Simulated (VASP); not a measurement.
# Si7P (P1) in VASP: relaxation of cell and atoms with PBE

Aim: the relaxation of cell and atoms of Si7P with PBE.

Program: VASP 6.6.1. These are calculated values, not measurements. Logs are shortened: lines on timing, memory, paths and dates and some standing lists are left out, and cuts for length are marked.

### Step 1. The cell of the first run

The typed cell holds 8 atoms: a = 5.410 Å, b = 5.300 Å, c = 5.371 Å, α = 90.96°, β = 89.80°, γ = 88.91°.

### Step 2. Relaxation of cell and atoms, PBE

Input file INCAR:

```
ALGO     = Normal         # electronic algorithm
EDIFF    = 1E-6           # SCF threshold, eV
EDIFFG   = -0.025         # ionic threshold
ENCUT    = 600            # plane-wave cutoff, eV
GGA      = PE             # functional
IBRION   = 2              # ionic algorithm
ISIF     = 3              # what is computed and relaxed
ISMEAR   = 0              # smearing method
LASPH    = True           # aspherical terms in the spheres
LCHARG   = False          # write CHGCAR
LREAL    = False          # projectors in reciprocal space
LWAVE    = False          # write WAVECAR
NELM     = 100            # most SCF steps
NSW      = 80             # ionic steps
PREC     = Accurate       # precision mode
SIGMA    = 0.2            # smearing width, eV
```

Input file KPOINTS:

```
k-points
0
Gamma
  4 4 4
```

Input file POSCAR:

```
Si7P
1.0
    5.4098123223      0.0509844443      0.0097910814
    0.0509844443      5.2998092237     -0.0448175360
    0.0097910814     -0.0448175360      5.3704376823
Si P
7 1
Direct
    0.0061730099      0.4927202431      0.5067310410
    0.7288692951      0.7576172491      0.2618475655
    0.5070275347     -0.0016293149      0.5144028955
    0.7415124871      0.2508051016      0.7502484275
    0.5023044719      0.5036186355     -0.0031919124
    0.2499877078      0.7491609723      0.7414207098
    0.2712588244      0.2480897598      0.2358067414
   -0.0071333309     -0.0003826465     -0.0072654683
```

Potentials or basis: VASP PAW PBE potentials, release 64 (Si, P).

On the command line:

```bash
$ cat potpaw_PBE.64/Si/POTCAR potpaw_PBE.64/P/POTCAR > POTCAR
$ mpirun -np 1 vasp_std > vasp.out
```

OUTCAR:

```text
EDIFF = 1E-6
   EDIFFG = -0.025
   ENCUT = 600
   GGA = PE
   IBRION = 2
   ISIF = 3
   ISMEAR = 0
   LASPH = True
   LREAL = False
   NELM = 100
   NSW = 80
   PREC = Accurate

 ion  position               nearest neighbor table
   1  0.006  0.493  0.507-   6 2.28   4 2.35   7 2.39   2 2.44
   2  0.729  0.758  0.262-   3 2.19   5 2.31   8 2.43   1 2.44
   3  0.507  0.998  0.514-   2 2.19   4 2.24   6 2.30   7 2.37
   4  0.742  0.251  0.750-   3 2.24   5 2.26   8 2.31   1 2.35
   5  0.502  0.504  0.997-   4 2.26   7 2.27   2 2.31   6 2.33
   6  0.250  0.749  0.741-   1 2.28   3 2.30   8 2.32   5 2.33
   7  0.271  0.248  0.236-   5 2.27   3 2.37   1 2.39   8 2.40
   8  0.993  1.000  0.993-   4 2.31   6 2.32   7 2.40   2 2.43

  LATTYP: Found a triclinic cell.
 ALAT       =     7.4820359024
 B/A-ratio  =     0.7083959513
 C/A-ratio  =     1.0206697622
 COS(alpha) =     0.0016767910
 COS(beta)  =     0.5078031265
 COS(gamma) =     0.6963496640

  Lattice vectors:

 A1 = (  -0.0607755257,  -5.2549916877,  -5.3256201463)
 A2 = (  -0.0509844443,  -5.2998092237,   0.0448175360)
 A3 = (  -5.4196034037,  -0.0061669083,  -5.3802287637)

Analysis of symmetry for initial positions (statically):
=====================================================================
 Subroutine PRICEL returns:
 Original cell was already a primitive cell.

 Routine SETGRP: Setting up the symmetry group for a
 triclinic supercell.

 Subroutine GETGRP returns: Found  1 space group operations
 (whereof  1 operations were pure point group operations)
 out of a pool of  2 trial point group operations.

The static configuration has the point symmetry C_1 .

Analysis of symmetry for dynamics (positions and initial velocities):
=====================================================================
 Subroutine PRICEL returns:
 Original cell was already a primitive cell.

 Routine SETGRP: Setting up the symmetry group for a
 triclinic supercell.

 Subroutine GETGRP returns: Found  1 space group operations
 (whereof  1 operations were pure point group operations)
 out of a pool of  2 trial point group operations.

The dynamic configuration has the point symmetry C_1 .

 Subroutine INISYM returns: Found  1 space group operations
 (whereof  1 operations are pure point group operations),
 and found     1 'primitive' translations

----------------------------------------------------------------------------------------

                                     Primitive cell

  volume of cell :     153.9503

  direct lattice vectors                    reciprocal lattice vectors
     5.409812322  0.050984444  0.009791081     0.184866722 -0.001781403 -0.000351905
     0.050984444  5.299809224 -0.044817536    -0.001781403  0.188716520  0.001578130
     0.009791081 -0.044817536  5.370437682    -0.000351905  0.001578130  0.186218374

  length of vectors
     5.410061427  5.300243941  5.370633610     0.184875639  0.188731525  0.186225394

  position of ions in fractional coordinates (direct lattice)
     0.006173010  0.492720243  0.506731041
     0.728869295  0.757617249  0.261847565
     0.507027535  0.998370685  0.514402895
     0.741512487  0.250805102  0.750248427
     0.502304472  0.503618635  0.996808088
     0.249987708  0.749160972  0.741420710
     0.271258824  0.248089760  0.235806741
     0.992866669  0.999617353  0.992734532

  ion indices of the primitive-cell ions
   primitive index   ion index
                 1           1
                 2           2
                 3           3
                 4           4
                 5           5
                 6           6
                 7           7
                 8           8

----------------------------------------------------------------------------------------

 KPOINTS: k-points

Automatic generation of k-mesh.
 Grid dimensions read from file:
 generate k-points for:    4    4    4

 Generating k-lattice:

  Cartesian coordinates                     Fractional coordinates (reciprocal lattice)
     0.046216680 -0.000445351 -0.000087976     0.250000000  0.000000000  0.000000000
    -0.000445351  0.047179130  0.000394533    -0.000000000  0.250000000  0.000000000
    -0.000087976  0.000394533  0.046554594    -0.000000000  0.000000000  0.250000000

  Length of vectors
     0.046218910  0.047182881  0.046556348

  Shift w.r.t. Gamma in fractional coordinates (k-lattice)
     0.000000000  0.000000000  0.000000000

 Subroutine IBZKPT returns following result:
 ===========================================

 Found     36 irreducible k-points:

 Following reciprocal coordinates:
            Coordinates               Weight
  0.000000  0.000000  0.000000      1.000000
  0.250000 -0.000000  0.000000      2.000000
  0.500000 -0.000000  0.000000      1.000000
 -0.000000  0.250000  0.000000      2.000000
  0.250000  0.250000 -0.000000      2.000000
  0.500000  0.250000 -0.000000      2.000000
[... 16 lines left out ...]
  0.000000 -0.250000  0.250000      2.000000
  0.250000 -0.250000  0.250000      2.000000
 [... further k-points ...]
   k-points           NKPTS =     36   k-points in BZ     NKDIM =     36   number of bands    NBANDS=     21
   number of dos      NEDOS =    301   number of ions     NIONS =      8
   total plane-waves  NPLWV =  96768
   dimension x,y,z NGX =    48 NGY =   42 NGZ =   48
   dimension x,y,z NGXF=    96 NGYF=   84 NGZF=   96
   ions per type =               7   1
   NGX,Y,Z   is equivalent  to a cutoff of  14.75, 13.17, 14.86 a.u.
   NGXF,Y,Z  is equivalent  to a cutoff of  29.50, 26.35, 29.72 a.u.
 SYSTEM =  unknown system
   PREC   = accura    normal or accurate (medium, high low for compatibility)
   ISTART =      0    job   : 0-new  1-cont  2-samecut
   ICHARG =      2    charge: 1-file 2-atom 10-const
   ISPIN  =      1    spin polarized calculation?
   LNONCOLLINEAR =      F non collinear calculations
   LSORBIT =      F    spin-orbit coupling
   LASPH  =      T    aspherical Exc in radial PAW
   ENCUT  =  600.0 eV  44.10 Ry    6.64 a.u.  10.81 10.59 10.73*2*pi/ulx,y,z
   NELM   =    100;   NELMIN=  2; NELMDL= -5     # of ELM steps
   EDIFF  = 0.1E-05   stopping-criterion for ELM
   LREAL  =      F    real-space projection
   EDIFFG = -.3E-01   stopping-criterion for IOM
   NSW    =     80    number of steps for IOM
   IBRION =      2    ionic relax: 0-MD 1-quasi-New 2-CG
   NFREE  =      1    steps in history (QN), initial steepest desc. (CG)
   ISIF   =      3    stress and relaxation
   ISYM   =      2    0-nonsym 1-usesym 2-fastsym
   POTIM  = 0.5000    time-step for ionic-motion
   TEBEG  =    0.0;   TEEND  =   0.0 temperature during run
   PSTRESS=    0.0 pullay stress
   NELECT =      33.0000    total number of electrons
   NUPDOWN=      -1.0000    fix difference up-down
   EMIN   =  10.00;   EMAX   =-10.00  energy-range for DOS
   EFERMI =   0.00;   METHOD = LEGACY
   ISMEAR =     0;   SIGMA  =   0.20  broadening in eV -4-tet -1-fermi 0-gaus
   EFERMI_NEDOS =   21; number of points for ismear=-14 and -15
   IALGO  =     38    algorithm
   IMIX   =      4    mixing-type and parameters
     AMIX     =   0.40;   BMIX     =  1.00
     AMIX_MAG =   1.60;   BMIX_MAG =  1.00
  volume/ion in A,a.u.               =      19.24       129.86
  Fermi-wavevector in a.u.,A,eV,Ry     =   0.979759  1.851476 13.060612  0.959928
  Thomas-Fermi vector in A             =   2.110637
   LORBIT       =      0    0 simple, 1 ext, 2 COOP (PROOUT), +10 PAW based schemes
   GGA     = PE    functional components
   LHFCALC =     F    Hartree Fock is set to
   AEXX    =    0.0000 exact exchange contribution
   IVDW    =     0    specifies the selected vdW correction
   LEPSILON=     F    determine dielectric tensor
   LRPA    =     F    only Hartree local field effects (RPA)
 conjugate gradient relaxation of ions
 non-spin polarized calculation
 Gauss-broadening in eV      SIGMA  =   0.20
  energy-cutoff  :      600.00
  volume of cell :      153.95
 maximum number of plane-waves:      5154
 NGX is ok and might be reduce to    48
   NGX = 21   NGY = 21   NGZ = 21

--------------------------------------- Ionic step        1  -------------------------------------------

 number of electron      33.0000000 magnetization

 Free energy of the ion-electron system (eV)
  ---------------------------------------------------
  ext. energy  EPLUGINS =         0.00000000
  ---------------------------------------------------
  free energy    TOTEN  =       -42.67875803 eV

  energy without entropy =      -42.64415531  energy(sigma->0) =      -42.66145667

------------------------ aborting loop because EDIFF is reached ----------------------------------------

  FORCE on cell =-STRESS in cart. coord.  units (eV):
  Direction    XX          YY          ZZ          XY          YZ          ZX
  --------------------------------------------------------------------------------------
  -------------------------------------------------------------------------------------
  Total        3.3541417      4.5566227      3.7394071     -0.1971825      3.0236093     -1.4657229
  in kB       34.9069140     47.4212640     38.9164132     -2.0520996     31.4670275    -15.2539360
  external PRESSURE =      40.4148637 kB  Pullay stress =       0.0000000 kB
[... 107 lines left out ...]
  FREE ENERGIE OF THE ION-ELECTRON SYSTEM (eV)
  ---------------------------------------------------
  free  energy   TOTEN  =       -43.0231321731 eV

  energy  without entropy=      -42.9845169642  energy(sigma->0) =      -43.00382457

[... ionic steps 4 to 14 ...]

--------------------------------------- Ionic step       15  -------------------------------------------

 number of electron      32.9999999 magnetization

------------------------ aborting loop because EDIFF is reached ----------------------------------------

  FORCE on cell =-STRESS in cart. coord.  units (eV):
  Direction    XX          YY          ZZ          XY          YZ          ZX
  --------------------------------------------------------------------------------------
  -------------------------------------------------------------------------------------
  Total        0.0497079     -0.0704767      0.0181497      0.0345435      0.0002472     -0.0179655
  in kB        0.4997404     -0.7085402      0.1824689      0.3472846      0.0024856     -0.1806168
  external PRESSURE =      -0.0087770 kB  Pullay stress =       0.0000000 kB
[... 69 lines left out ...]
  energy  without entropy=      -43.0770446799  energy(sigma->0) =      -43.09634889

--------------------------------------- Ionic step       17  -------------------------------------------

 number of electron      32.9999999 magnetization

 Free energy of the ion-electron system (eV)
  ---------------------------------------------------
  ext. energy  EPLUGINS =         0.00000000
  ---------------------------------------------------
  free energy    TOTEN  =       -43.11590236 eV

  energy without entropy =      -43.07725397  energy(sigma->0) =      -43.09657816

 E-fermi :   6.8130     XC(G=0):  -9.4822

 val. band max:        6.8095070361   @ k =   0.0000   0.0000   0.5000
 cond. band min:       7.0317921185   @ k =   0.2500   0.5000   0.5000
 fundamental gap:      0.2222850824
 Fermi energy:         6.8129518889

 k-point     1 :       0.0000    0.0000    0.0000
  band No.  band energies     occupation
      1      -6.8355      2.00000
      2      -3.9427      2.00000
      3      -2.1735      2.00000
      4      -2.1710      2.00000
      5      -2.1608      2.00000
      6      -1.9749      2.00000
[... 550 lines left out ...]
      5      -1.2530      2.00000
      6      -0.7304      2.00000
[... 13 lines left out ...]
     20       7.6882      0.00000
     21       9.0762      0.00000

 [... further k-points ...]
[... 5 lines left out ...]
  --------------------------------------------------------------------------------------
  -------------------------------------------------------------------------------------
  Total        0.0075968     -0.0101130      0.0022520      0.0825729      0.0004256      0.0149827
  in kB        0.0763746     -0.1016713      0.0226403      0.8301519      0.0042791      0.1506293
  external PRESSURE =      -0.0008854 kB  Pullay stress =       0.0000000 kB
[... 23 lines left out ...]
  FREE ENERGIE OF THE ION-ELECTRON SYSTEM (eV)
  ---------------------------------------------------
  free  energy   TOTEN  =       -43.1159023583 eV

  energy  without entropy=      -43.0772539690  energy(sigma->0) =      -43.09657816

 reached required accuracy - stopping structural energy minimisation
```

Wall time 19 min (1 thread of Intel Xeon Platinum 8488C (Sapphire Rapids), shared host); peak memory 0.36 GiB.

What came out:

```
Free energy                           : -43.1159 eV
Relaxed volume                        : 19.92 Å³/atom
Relaxed cell                          : a = 5.415 Å, b = 5.425 Å, c = 5.425 Å, α = 90.00°, β = 90.00°, γ = 90.13°
Space group after relaxing (to 0.1 Å) : P-43m (No. 215)
Energy gained by relaxing             : 54.6 meV/atom
Ionic steps                           : 17
Pressure after relaxing               : 0.0 GPa
Largest force after relaxing          : 0.018 eV/Å
```

Forces in eV/Å, atoms in the order of the input:
```
Si  -0.004 -0.006 -0.003
Si   0.003  0.001 -0.010
Si  -0.007 -0.009  0.001
Si  -0.001  0.006  0.012
Si   0.015 -0.004 -0.010
Si   0.010  0.003 -0.002
Si  -0.011  0.003  0.014
P   -0.004  0.005 -0.003
```

The path:
| step | energy change (eV) | largest force (eV/Å) | pressure (GPa) | volume (Å³) |
| --- | --- | --- | --- | --- |
| 1 | 0.0000 | 2.4261 | 4.04 | 153.95 |
| 2 | -0.2607 | 0.9346 | -2.54 | 164.95 |
| 3 | -0.3444 | 0.8126 | -0.78 | 161.03 |
| 4 | -0.4139 | 0.2080 | -0.47 | 160.17 |
| 5 | -0.4159 | 0.2587 | -0.38 | 160.00 |
| 6 | -0.4247 | 0.1377 | 0.26 | 158.80 |
| 7 | -0.4247 | 0.1371 | 0.23 | 158.86 |
| 8 | -0.4287 | 0.1117 | 0.08 | 159.15 |
| 9 | -0.4302 | 0.1675 | -0.09 | 159.47 |
| 10 | -0.4334 | 0.0888 | -0.07 | 159.47 |
| 11 | -0.4351 | 0.0884 | -0.06 | 159.46 |
| 12 | -0.4351 | 0.0885 | -0.06 | 159.46 |
| 13 | -0.4360 | 0.0709 | 0.06 | 159.25 |
| 14 | -0.4362 | 0.0546 | 0.02 | 159.32 |
| 15 | -0.4368 | 0.0299 | 0.00 | 159.36 |
| 16 | -0.4369 | 0.0452 | -0.01 | 159.38 |
| 17 | -0.4371 | 0.0185 | 0.00 | 159.36 |

Final structure:
```yaml
crystal:
  lattice:
    - [5.41482, -0.00609, 0.00013]
    - [-0.00619, 5.42476, -0.00050]
    - [-0.00014, 0.00014, 5.42533]
  atoms:
    - { symbol: Si, position: [0.00044, 0.49985, 0.49962] }
    - { symbol: Si, position: [0.74836, 0.74867, 0.25183] }
    - { symbol: Si, position: [0.50006, 0.00031, 0.49998] }
    - { symbol: Si, position: [0.74874, 0.25132, 0.74906] }
    - { symbol: Si, position: [0.49983, 0.50024, 0.99972] }
    - { symbol: Si, position: [0.25121, 0.74907, 0.74915] }
    - { symbol: Si, position: [0.25163, 0.25082, 0.25074] }
    - { symbol: P, position: [0.99972, 0.99972, 0.99991] }
```

Caveat: the highest band isn't always empty, so the run may have too few bands.

Refining the calculation:

The output of the VASP run above holds a warning:

```
Your highest band is occupied at some k-points! Unless you are
performing a calculation for an insulator or semiconductor, without
unoccupied bands, you have included TOO FEW BANDS!! Please increase
the parameter NBANDS in file INCAR to ensure that the highest band
is unoccupied at all k-points. It is always recommended to include
a few unoccupied bands to accelerate the convergence of
molecular-dynamics runs (even for insulators or semiconductors),
since the presence of unoccupied bands improves wavefunction
prediction and helps to suppress 'band-crossings'.
```

With 21 bands the highest one wasn't always empty. A run without an empty band can't tell whether further states should be occupied, and if they should, its results are off.

So the calculation was run again with this line in the INCAR, and nothing else changed:

```
NBANDS = 30
```

The warning no longer appears.

|  | first run | second run |
| --- | --- | --- |
| energy per atom, σ → 0 (eV) | -5.3871 | -5.3879 |
| relaxed volume per atom (Å³) | 19.92 | 19.91 |
| relaxed length of the first cell vector (Å) | 5.415 | 5.421 |
| relaxed length of the second cell vector (Å) | 5.425 | 5.421 |
| relaxed length of the third cell vector (Å) | 5.425 | 5.421 |

Here the values hardly move, which could only be known by checking.

Both runs used VASP 6.6.1, the later one in a build with local bug fixes. The second took 13 min on one core of an Intel Xeon 6975P-C, on a shared host.
